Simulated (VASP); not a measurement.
The system is AlAs5.

```xyz
6
Lattice="6.0736 0.0000 0.0000 -3.0368 5.2599 0.0000 0.0000 0.0000 5.6331" Properties=species:S:1:pos:R:3 pbc="T T T"
Al    0.0000    0.0000    2.8166
As    0.0000    3.5066    2.8166
As   -2.0595    3.5672    0.0000
As    4.1190    0.0000    0.0000
As    0.9773    1.6927    0.0000
As    3.0368    1.7533    2.8166
```

The cell was generated, and may not be a known phase.

```yaml
Program: VASP 6.6.1
Task: relaxation of cell and atoms
Functional: PBE
Potentials_or_basis: VASP PAW PBE potentials, release 64 (Al, As)
Cutoff: 500 eV
k_mesh: 3 × 3 × 3
Occupations: gaussian, width 0.2 eV
Spin: no spin polarisation
```

At the start: pressure -13.2 GPa; volume 29.99 Å³/atom.

**Question.** Where does the relaxation end?

**Answer.** Over 11 steps the energy falls by 775.9 meV/atom and the volume is 19.19 Å³/atom (-36.0 %); space group P-62m (No. 189, to 0.1 Å) before and after.

The path:
| step | energy change (eV) | largest force (eV/Å) | pressure (GPa) | volume (Å³) |
| --- | --- | --- | --- | --- |
| 1 | 0.0000 | 0.6200 | -13.22 | 179.96 |
| 2 | -4.1215 | 0.6206 | -5.65 | 122.91 |
| 3 | -4.3234 | 0.4983 | -0.76 | 113.57 |
| 4 | -4.3268 | 0.4677 | 0.18 | 112.12 |
| 5 | -4.5163 | 0.4554 | 1.26 | 110.71 |
| 6 | -4.5744 | 0.3691 | 2.42 | 109.65 |
| 7 | -4.5751 | 0.3458 | 2.69 | 109.44 |
| 8 | -4.6272 | 0.3261 | -0.51 | 114.83 |
| 9 | -4.6275 | 0.3278 | -0.27 | 114.34 |
| 10 | -4.6530 | 0.1298 | -0.27 | 114.94 |
| 11 | -4.6553 | 0.0424 | -0.22 | 115.17 |

Final structure:
```yaml
crystal:
  lattice:
    - [5.10037, 0.00000, 0.00000]
    - [-2.55019, 4.41705, 0.00000]
    - [0.00000, 0.00000, 5.11210]
  atoms:
    - { symbol: Al, position: [0.00000, 0.00000, 0.50000] }
    - { symbol: As, position: [0.33333, 0.66667, 0.50000] }
    - { symbol: As, position: [0.00000, 0.70607, 0.00000] }
    - { symbol: As, position: [0.70607, 0.00000, 0.00000] }
    - { symbol: As, position: [0.29393, 0.29393, 0.00000] }
    - { symbol: As, position: [0.66667, 0.33333, 0.50000] }
```

Caveat: the k points lie up to 0.47 Å⁻¹ apart in the final cell; the volume moved by over 15 % at a fixed basis, so the end points are rough; the highest band isn't always empty, so the run may have too few bands; the relaxation stopped at a loose force limit of 0.08 eV/Å, so its end isn't a converged minimum.

Run time: the PBE cell relaxation behind this (6 atoms in its input) needed 6.5 min of wall time on one MPI rank of Intel Xeon (Emerald Rapids). Launch command: `mpirun -np 1 vasp_std > vasp.out`. The host was shared with other jobs, which can slow a run.

A closer look at the VASP input:

The output of the VASP run above holds a warning:

```
Your highest band is occupied at some k-points! Unless you are
performing a calculation for an insulator or semiconductor, without
unoccupied bands, you have included TOO FEW BANDS!! Please increase
the parameter NBANDS in file INCAR to ensure that the highest band
is unoccupied at all k-points. It is always recommended to include
a few unoccupied bands to accelerate the convergence of
molecular-dynamics runs (even for insulators or semiconductors),
since the presence of unoccupied bands improves wavefunction
prediction and helps to suppress 'band-crossings'.
```

With 18 bands the highest one wasn't always empty. A run without an empty band can't tell whether further states should be occupied, and if they should, its results are off.

The run was repeated with this line in the INCAR, and nothing else changed:

```
NBANDS = 26
```

The warning no longer appears.

|  | first run | second run |
| --- | --- | --- |
| relaxed volume per atom (Å³) | 19.19 | 19.20 |
| relaxed length of the first cell vector (Å) | 5.100 | 5.101 |
| relaxed length of the third cell vector (Å) | 5.112 | 5.112 |

Here the values hardly move, which could only be known by checking.

Both runs used VASP 6.6.1, the later one in a build with local bug fixes. The second took 174 s on one core of an Intel Xeon 6975P-C, on a shared host.
